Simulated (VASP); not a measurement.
# FeIBr in VASP: notebook, part 2 of 2

VASP 6.6.1. Earlier steps stand in the parts before.

## (3) Single point, r2SCAN

This run uses another cell than the first one.

Input file POSCAR:

```
FeIBr
1.0
    3.6479053595      0.0000000000      0.0000000000
   -1.8239526797      3.1591787119      0.0000000000
    0.0000000000      0.0000000000     30.5051164816
Fe Br I
1 1 1
Direct
    0.3333333333      0.6666666667      0.2906692211
    0.6666666667      0.3333333333      0.3486891758
    0.6666666667      0.3333333333      0.2457390266
```

Input file INCAR.step1:

```
PREC = Accurate ; ENCUT = 520
ISMEAR = -1 ; SIGMA = 0.02
LREAL = F ; LASPH = T
NELM = 100 ; LDIPOL = T
IDIPOL = 3 ; DIPOL = 0.5 0.5 0.295
NBANDS = 18 ; GGA = PE
ALGO = Normal ; EDIFF = 1E-4
LWAVE = T ; LCHARG = F
```

Input file INCAR.step2:

```
PREC = Accurate ; ENCUT = 520
EDIFF = 1E-7 ; ISMEAR = -1
SIGMA = 0.02 ; LREAL = F
LASPH = T ; NELM = 100
ALGO = Normal ; ISIF = 2
LWAVE = F ; LCHARG = F
LDIPOL = T ; IDIPOL = 3
DIPOL = 0.5 0.5 0.295 ; METAGGA = R2SCAN
LMIXTAU = T ; NBANDS = 18
ISTART = 1
```

Input file KPOINTS:

```
Automatic mesh
0
Gamma
  12 12 1
```

Potentials or basis: VASP PAW PBE potentials, release 64 (Fe, Br, I).

Run with:

```console
$ cat potpaw_PBE.64/Fe/POTCAR potpaw_PBE.64/Br/POTCAR potpaw_PBE.64/I/POTCAR > POTCAR
$ cp INCAR.step1 INCAR
$ mpirun -np 1 vasp_std > vasp.out
$ cp INCAR.step2 INCAR
$ mpirun -np 1 vasp_std > vasp.out
```

OUTCAR:

```text
PREC = Accurate
   ENCUT = 520
   EDIFF = 1E-7
   ISMEAR = -1
   LREAL = F
   LASPH = T
   NELM = 100
   ISIF = 2
   METAGGA = R2SCAN
   ISTART = 1

 ion  position               nearest neighbor table
   1  0.333  0.667  0.291-   3 2.51   3 2.51   3 2.51   2 2.75   2 2.75   2 2.75
   2  0.667  0.333  0.349-   1 2.75   1 2.75   1 2.75   3 3.14
   3  0.667  0.333  0.246-   1 2.51   1 2.51   1 2.51   2 3.14

  LATTYP: Found a hexagonal cell.
 ALAT       =     3.6479053595
 C/A-ratio  =     8.3623651042

  Lattice vectors:

 A1 = (   3.6479053595,   0.0000000000,   0.0000000000)
 A2 = (  -1.8239526797,   3.1591787119,   0.0000000000)
 A3 = (   0.0000000000,   0.0000000000,  30.5051164816)

Analysis of symmetry for initial positions (statically):
=====================================================================
 Subroutine PRICEL returns:
 Original cell was already a primitive cell.

 Routine SETGRP: Setting up the symmetry group for a
 hexagonal supercell.

 Subroutine GETGRP returns: Found  6 space group operations
 (whereof  6 operations were pure point group operations)
 out of a pool of 24 trial point group operations.
[... 165 lines left out ...]
 fundamental gap:      0.6408203697
 Fermi energy:        -2.8107036837

 k-point     1 :       0.0000    0.0000    0.0000
  band No.  band energies     occupation
      1     -19.0867      2.00000
      2     -18.2031      2.00000
      3      -9.1755      2.00000
      4      -6.2398      2.00000
      5      -6.2398      2.00000
      6      -5.4949      2.00000
[... 376 lines left out ...]
      5      -7.8068      2.00000
      6      -6.8396      2.00000
[... 10 lines left out ...]
     17       5.2184      0.00000
     18       5.3088      0.00000

------------------------ aborting loop because EDIFF is reached ----------------------------------------

 vacuum level on the upper side and lower side of the slab       (xc-potential included)         1.080        -1.099

  FORCE on cell =-STRESS in cart. coord.  units (eV):
  Direction    XX          YY          ZZ          XY          YZ          ZX
  --------------------------------------------------------------------------------------
  -------------------------------------------------------------------------------------
  Total       -0.0036918     -0.0036918     -0.0530499     -0.0000000      0.0000000     -0.0000000
  in kB       -0.0168250     -0.0168250     -0.2417713     -0.0000000      0.0000000     -0.0000000
  external PRESSURE =      -0.0918071 kB  Pullay stress =       0.0000000 kB

 VOLUME and BASIS-vectors are now :
 -----------------------------------------------------------------------------
  energy-cutoff  :      520.00
  volume of cell :      351.55
      direct lattice vectors                 reciprocal lattice vectors
     3.647905360  0.000000000  0.000000000     0.274129919  0.158268982  0.000000000
    -1.823952680  3.159178712  0.000000000     0.000000000  0.316537965  0.000000000
     0.000000000  0.000000000 30.505116482     0.000000000  0.000000000  0.032781386

 POSITION                                       TOTAL-FORCE (eV/Angst)
 -----------------------------------------------------------------------------------
     -0.00000      2.10612      8.86690        -0.000000     -0.000000     -0.022835
      1.82395      1.05306     10.63680         0.000000      0.000000     -0.006532
      1.82395      1.05306      7.49630         0.000000     -0.000000      0.029367
 -----------------------------------------------------------------------------------
    total drift:                                0.000002     -0.000001     -0.000358

  FREE ENERGIE OF THE ION-ELECTRON SYSTEM (eV)
  ---------------------------------------------------
  free  energy   TOTEN  =       -51.0753642862 eV

  energy  without entropy=      -51.0753642810  energy(sigma->0) =      -51.07536428

 vacuum level on the upper side and lower side of the slab         3.083         0.874
```

OUTCAR.step1:

```text
PREC = Accurate
   ENCUT = 520
   ISMEAR = -1
   LREAL = F
   LASPH = T
   NELM = 100
   GGA = PE
   EDIFF = 1E-4

 ion  position               nearest neighbor table
[... 616 lines left out ...]
      1.82395      1.05306     10.63680         0.000000     -0.000000      0.034952
      1.82395      1.05306      7.49630        -0.000000      0.000000      0.348486
 -----------------------------------------------------------------------------------
    total drift:                                0.000000     -0.000000      0.003001

  FREE ENERGIE OF THE ION-ELECTRON SYSTEM (eV)
  ---------------------------------------------------
  free  energy   TOTEN  =       -10.4672446329 eV

  energy  without entropy=      -10.4670159289  energy(sigma->0) =      -10.46713028

 vacuum level on the upper side and lower side of the slab         2.648         0.548
```

OSZICAR.step1:

```text
N       E                     dE             d eps       ncg     rms          rms(c)
DAV:   1     0.175144766841E+03    0.17514E+03   -0.66371E+03   684   0.853E+02
DAV:   2     0.151823753858E+02   -0.15996E+03   -0.15039E+03   900   0.202E+02
DAV:   3    -0.103541185675E+02   -0.25536E+02   -0.24673E+02   964   0.803E+01
DAV:   4    -0.114215878227E+02   -0.10675E+01   -0.10619E+01   910   0.207E+01
DAV:   5    -0.114478252923E+02   -0.26237E-01   -0.26224E-01   952   0.329E+00    0.106E+01
DAV:   6    -0.125028879444E+02   -0.10551E+01   -0.12359E+01   954   0.519E+01    0.161E+01
DAV:   7    -0.106851464497E+02    0.18177E+01   -0.17755E+01   928   0.652E+01    0.559E+00
DAV:   8    -0.104897488636E+02    0.19540E+00   -0.11201E+00  1046   0.114E+01    0.183E+00
DAV:   9    -0.104694679168E+02    0.20281E-01   -0.11289E-01  1058   0.340E+00    0.116E+00
DAV:  10    -0.104682900434E+02    0.11779E-02   -0.53425E-03   908   0.432E-01    0.719E-01
DAV:  11    -0.104672141696E+02    0.10759E-02   -0.81615E-03   960   0.103E+00    0.188E-01
DAV:  12    -0.104672446329E+02   -0.30463E-04   -0.89065E-04  1038   0.222E-01
   1 F= -.10467245E+02 E0= -.10467130E+02  d E =-.228704E-03
```

It took 20 min on 1 thread of AMD EPYC 7R13, shared host; peak memory 0.55 GiB.

Results:

```
Free energy            : -51.0754 eV
Largest force          : 0.029 eV/Å
Band gap on the k mesh : 0.64 eV
```

Forces in eV/Å, atoms in the order of the input:
```
Fe   0.000  0.000 -0.023
Br   0.000  0.000 -0.007
I    0.000  0.000  0.029
```

Caveat: semilocal functionals underestimate gaps, and a narrow one can read as zero; the PAW data sets were made with another functional, which shifts forces and pressure a little; spin-orbit coupling is left out, which moves the levels of the heavy elements; the run has no spin polarisation. Spin polarisation is off, so any magnetic state and its effect on volume and gap are missing.

## (4) Single point, r2SCAN

This run uses another cell than the first one.

POSCAR is that of step 3.

Input file INCAR.step1:

```
SYSTEM = FeIBr
PREC = Accurate ; ENCUT = 520
ISMEAR = 0 ; SIGMA = 0.01
LREAL = .False. ; LASPH = .True.
NELM = 100 ; LDIPOL = .True.
IDIPOL = 3 ; DIPOL = 0.5 0.5 0.295
NBANDS = 18 ; GGA = PE
ALGO = Normal ; EDIFF = 1E-4
LWAVE = .True. ; LCHARG = .False.
```

Input file INCAR.step2:

```
SYSTEM = FeIBr
PREC = Accurate ; ENCUT = 520
EDIFF = 1E-6 ; ISMEAR = 0
SIGMA = 0.01 ; LREAL = .False.
LASPH = .True. ; NELM = 100
ALGO = Normal ; ISIF = 2
LWAVE = .False. ; LCHARG = .False.
LDIPOL = .True. ; IDIPOL = 3
DIPOL = 0.5 0.5 0.295 ; METAGGA = R2SCAN
LMIXTAU = .True. ; NBANDS = 18
ISTART = 1
```

Input file KPOINTS:

```
Automatic mesh
0
Gamma
  12 12 1
  0 0 0
```

Potentials or basis: VASP PAW PBE potentials, release 64 (Fe, Br, I).

Run with:

```console
$ cat potpaw_PBE.64/Fe/POTCAR potpaw_PBE.64/Br/POTCAR potpaw_PBE.64/I/POTCAR > POTCAR
$ cp INCAR.step1 INCAR
$ mpirun -np 1 vasp_std > vasp.out
$ cp INCAR.step2 INCAR
$ mpirun -np 1 vasp_std > vasp.out
```

OUTCAR:

```text
SYSTEM = FeIBr
   PREC = Accurate
   ENCUT = 520
   EDIFF = 1E-6
   ISMEAR = 0
   LREAL = .False.
   LASPH = .True.
   NELM = 100
   ISIF = 2
   METAGGA = R2SCAN
   ISTART = 1

 ion  position               nearest neighbor table
   1  0.333  0.667  0.291-   3 2.51   3 2.51   3 2.51   2 2.75   2 2.75   2 2.75
   2  0.667  0.333  0.349-   1 2.75   1 2.75   1 2.75   3 3.14
   3  0.667  0.333  0.246-   1 2.51   1 2.51   1 2.51   2 3.14

  LATTYP: Found a hexagonal cell.
 ALAT       =     3.6479053595
 C/A-ratio  =     8.3623651042

  Lattice vectors:

[... 588 lines left out ...]
  Direction    XX          YY          ZZ          XY          YZ          ZX
  --------------------------------------------------------------------------------------
  -------------------------------------------------------------------------------------
  Total       -0.0039440     -0.0039440     -0.0532931     -0.0000000     -0.0000000     -0.0000000
  in kB       -0.0179744     -0.0179744     -0.2428796     -0.0000000     -0.0000000     -0.0000000
  external PRESSURE =      -0.0929428 kB  Pullay stress =       0.0000000 kB

 VOLUME and BASIS-vectors are now :
 -----------------------------------------------------------------------------
  energy-cutoff  :      520.00
  volume of cell :      351.55
      direct lattice vectors                 reciprocal lattice vectors
     3.647905360  0.000000000  0.000000000     0.274129919  0.158268982  0.000000000
    -1.823952680  3.159178712  0.000000000     0.000000000  0.316537965  0.000000000
     0.000000000  0.000000000 30.505116482     0.000000000  0.000000000  0.032781386

 POSITION                                       TOTAL-FORCE (eV/Angst)
 -----------------------------------------------------------------------------------
     -0.00000      2.10612      8.86690        -0.000000     -0.000000     -0.022831
      1.82395      1.05306     10.63680         0.000000      0.000000     -0.006575
      1.82395      1.05306      7.49630         0.000000      0.000000      0.029406
 -----------------------------------------------------------------------------------
    total drift:                                0.000002     -0.000001     -0.000300

  FREE ENERGIE OF THE ION-ELECTRON SYSTEM (eV)
  ---------------------------------------------------
  free  energy   TOTEN  =       -51.0753640047 eV

  energy  without entropy=      -51.0753640047  energy(sigma->0) =      -51.07536400

 vacuum level on the upper side and lower side of the slab         3.088         0.873
```

OSZICAR.step1:

```text
N       E                     dE             d eps       ncg     rms          rms(c)
DAV:   1     0.175149213315E+03    0.17515E+03   -0.66371E+03   684   0.853E+02
DAV:   2     0.151875275725E+02   -0.15996E+03   -0.15039E+03   900   0.202E+02
DAV:   3    -0.103541181378E+02   -0.25542E+02   -0.24663E+02   964   0.802E+01
DAV:   4    -0.114215876077E+02   -0.10675E+01   -0.10619E+01   910   0.207E+01
DAV:   5    -0.114478250773E+02   -0.26237E-01   -0.26224E-01   952   0.329E+00    0.106E+01
DAV:   6    -0.124985238810E+02   -0.10507E+01   -0.12359E+01   954   0.519E+01    0.161E+01
DAV:   7    -0.106865764597E+02    0.18119E+01   -0.17970E+01   928   0.653E+01    0.562E+00
DAV:   8    -0.104893327785E+02    0.19724E+00   -0.11293E+00  1046   0.115E+01    0.184E+00
DAV:   9    -0.104693482836E+02    0.19984E-01   -0.11214E-01  1048   0.336E+00    0.116E+00
DAV:  10    -0.104682222796E+02    0.11260E-02   -0.53899E-03   900   0.427E-01    0.713E-01
DAV:  11    -0.104671653399E+02    0.10569E-02   -0.80661E-03   964   0.103E+00    0.185E-01
DAV:  12    -0.104672086284E+02   -0.43288E-04   -0.83283E-04  1028   0.211E-01
   1 F= -.10467209E+02 E0= -.10467209E+02  d E =-.148122E-36
```

Run time: 22 min. Hardware: 1 thread of AMD EPYC 7R13, shared host; peak memory 0.55 GiB.

Results:

```
Free energy            : -51.0754 eV
Largest force          : 0.029 eV/Å
Band gap on the k mesh : 0.64 eV
```

Forces in eV/Å, atoms in the order of the input:
```
Fe   0.000  0.000 -0.023
Br   0.000  0.000 -0.007
I    0.000  0.000  0.029
```

Levels at points of the mesh, in eV from the valence-band top:
```
           k point  band 9  band 10  band 11  band 12  band 13  band 14
(0.00, 0.00, 0.00)   -1.02    -0.02    -0.02     1.33     1.33     3.68
(0.50, 0.00, 0.00)   -1.33    -0.43    -0.27     0.97     1.17     3.51
```

Caveat: semilocal functionals underestimate gaps, and a narrow one can read as zero; the PAW data sets were made with another functional, which shifts forces and pressure a little; spin-orbit coupling is left out, which moves the levels of the heavy elements; the run has no spin polarisation.

## (5) The runs side by side

```tsv
task	level	cell	cutoff (eV)	smearing	gap on the mesh (eV)	largest force (eV/Å)
relaxation of cell and atoms	PBE	relaxed from a = 3.434, b = 3.434, c = 18.000 Å, angles 90.0, 90.0, 120.0°, 3 atoms, atomic positions A	600	fermi-dirac 0.02 eV	0.25	-
single point	r2SCAN	a = 3.648, b = 3.648, c = 30.505 Å, angles 90.0, 90.0, 120.0°, 3 atoms, atomic positions B	520	fermi-dirac 0.02 eV	0.64	0.03
single point	r2SCAN	a = 3.648, b = 3.648, c = 30.505 Å, angles 90.0, 90.0, 120.0°, 3 atoms, atomic positions B	520	gaussian 0.01 eV	0.64	0.03
```

Alike in all rows: potentials or basis VASP PAW PBE potentials, release 64 (Fe, Br, I); no spin polarisation; k mesh 12 × 12 × 1.

Caveats: semilocal functionals underestimate gaps, and a narrow one can read as zero; spin-orbit coupling is left out, which moves the levels of the heavy elements; the run has no spin polarisation; the PAW data sets were made with another functional, which shifts forces and pressure a little (at least some runs).

Absolute energies hang on the potentials; compare differences alone.

Follow-up:

There is a fault in the input of one of the VASP runs behind these results (FeIBr, PBE, 12×12×1 mesh; its input isn't in this part, but step 5 uses its results). ISIF = 3 relaxes the whole cell, including the vector across the vacuum. That length has no physical value to relax to, so the relaxed volume means nothing, and if the vacuum shrinks the periodic images begin to interact. Only the in-plane vectors should relax.

The run was repeated with this line in the INCAR, and nothing else changed:

```
LATTICE_CONSTRAINTS = .TRUE. .TRUE. .FALSE.
```

|  | first run | second run |
| --- | --- | --- |
| length of the vector across the vacuum (Å) | 17.163 | 18.000 |
| relaxed length of the first cell vector (Å) | 3.643 | 3.643 |
| relaxed length of the second cell vector (Å) | 3.643 | 3.643 |
| gap on the k mesh (eV) | 0.25 | 0.25 |

The first run's third vector and volume are artefacts of the relaxation. The in-plane vectors agree to 0.002 Å, so those stand.

Both runs used VASP 6.6.1, the later one in a build with local bug fixes that don't change this comparison. The second took 15 min on one core of an Intel Xeon 6975P-C, on a shared host.
